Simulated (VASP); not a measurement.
Write the native input for VASP 6.6.1 that does the following.

| Property | Result |
| --- | --- |
| Task | relaxation of cell and atoms |
| Functional | PBE |
| Potentials or basis | VASP PAW PBE potentials, release 64 (Mg_sv, O) |
| Cutoff | 600 eV |
| k mesh | 6 × 6 × 6 |
| Occupations | gaussian, width 0.1 eV |
| Spin | no spin polarisation |
| Dipole correction | no |
| Further INCAR settings | ALGO = Normal; EDIFF = 1e-07; IBRION = 2; EDIFFG = -0.04; NSW = 90; ISIF = 3 |

The structure of MgO lies in POSCAR:

```
MgO
1.0
    0.0000000000      3.5539112877      2.9547124076
    2.0379140627      0.0000000000      2.9547124076
    2.0379140627      3.5539112877      0.0000000000
Mg O
2 2
Direct
    0.2079371506      0.7079371506      0.2920628494
    0.7079371506      0.2079371506      0.7920628494
    0.1666666667      0.5000000000      0.8333333333
    0.5000000000      0.1666666667      0.5000000000
```

One way to write it, as run:

INCAR

```
SYSTEM = MgO
PREC = Accurate
ENCUT = 600
EDIFF = 1E-7
ISMEAR = 0
SIGMA = 0.1
LREAL = .FALSE.
LASPH = .TRUE.
NELM = 120
ALGO = Normal
ISIF = 3
LWAVE = .FALSE.
LCHARG = .FALSE.
GGA = PE
IBRION = 2
NSW = 90
EDIFFG = -0.04
GGA_COMPAT = .FALSE.
NELMIN = 4
```

KPOINTS

```
Automatic mesh
0
G
  6 6 6
  0 0 0
```

Potentials or basis: VASP PAW PBE potentials, release 64 (Mg_sv, O).

The run is started by

```sh
$ cat potpaw_PBE.64/Mg_sv/POTCAR potpaw_PBE.64/O/POTCAR > POTCAR
$ mpirun -np 1 vasp_std > vasp.out
```

Results of the run:

```json
{
  "Relaxed volume": "12.31 Å³/atom",
  "Relaxed cell": "a = 4.350 Å, b = 4.207 Å, c = 3.877 Å, α = 64.96°, β = 61.19°, γ = 53.85°",
  "Space group after relaxing (to 0.05 Å)": "Pmmm (No. 47)",
  "Energy gained by relaxing": "2560.2 meV/atom",
  "Ionic steps": "36",
  "Pressure after relaxing": "-0.1 GPa",
  "Largest force after relaxing": "0.013 eV/Å",
  "Band gap on the k mesh": "1.65 eV, indirect (least direct gap 1.77 eV)"
}
```

Caveat: the cutoff is under 1.25 times the usual one of these potentials, so pressure, stress and relaxed cells hold a basis-set (Pulay) error; the volume moved by over 15 % at a fixed basis, so the end points are rough.

Wall time 13 min on 1 thread of Intel(R) Xeon(R) 6975P-C (Granite Rapids) (shared host), peak memory 0.22 GiB.

A closer look at the VASP input:

There is a fault in the input of the VASP run above. ENCUT = 600 eV leaves little margin over the default cutoff (ENMAX) of the Mg_sv potential. An incomplete basis shows most in the stress, where it acts as a false pressure (Pulay stress), and so also in a relaxed cell. The usual choice for stresses is about 1.3 times the largest ENMAX.

So the calculation was run again with this line in the INCAR, all else as before:

```
ENCUT = 650
```

|  | first run | second run |
| --- | --- | --- |
| relaxed volume per atom (Å³) | 12.31 | 12.95 |
| relaxed length of the first cell vector (Å) | 4.350 | 4.432 |
| relaxed length of the second cell vector (Å) | 4.207 | 4.328 |
| relaxed length of the third cell vector (Å) | 3.877 | 3.907 |
| gap on the k mesh (eV) | 1.65 | 1.69 |

With the change the relaxed volume per atom grows by 0.64 Å³ (5.2 %). As far as this setting goes, the second run's values are the better ones. But the second run ends far from its input cell, whose plane waves it kept, so it should be relaxed again from there. The other settings and the input cell are as before, and weren't tested.

Both runs used VASP 6.6.1, the later one in a build with local bug fixes that don't change this comparison. The second took 18 min on one core of an Intel Xeon Platinum 8375C, on a shared host.
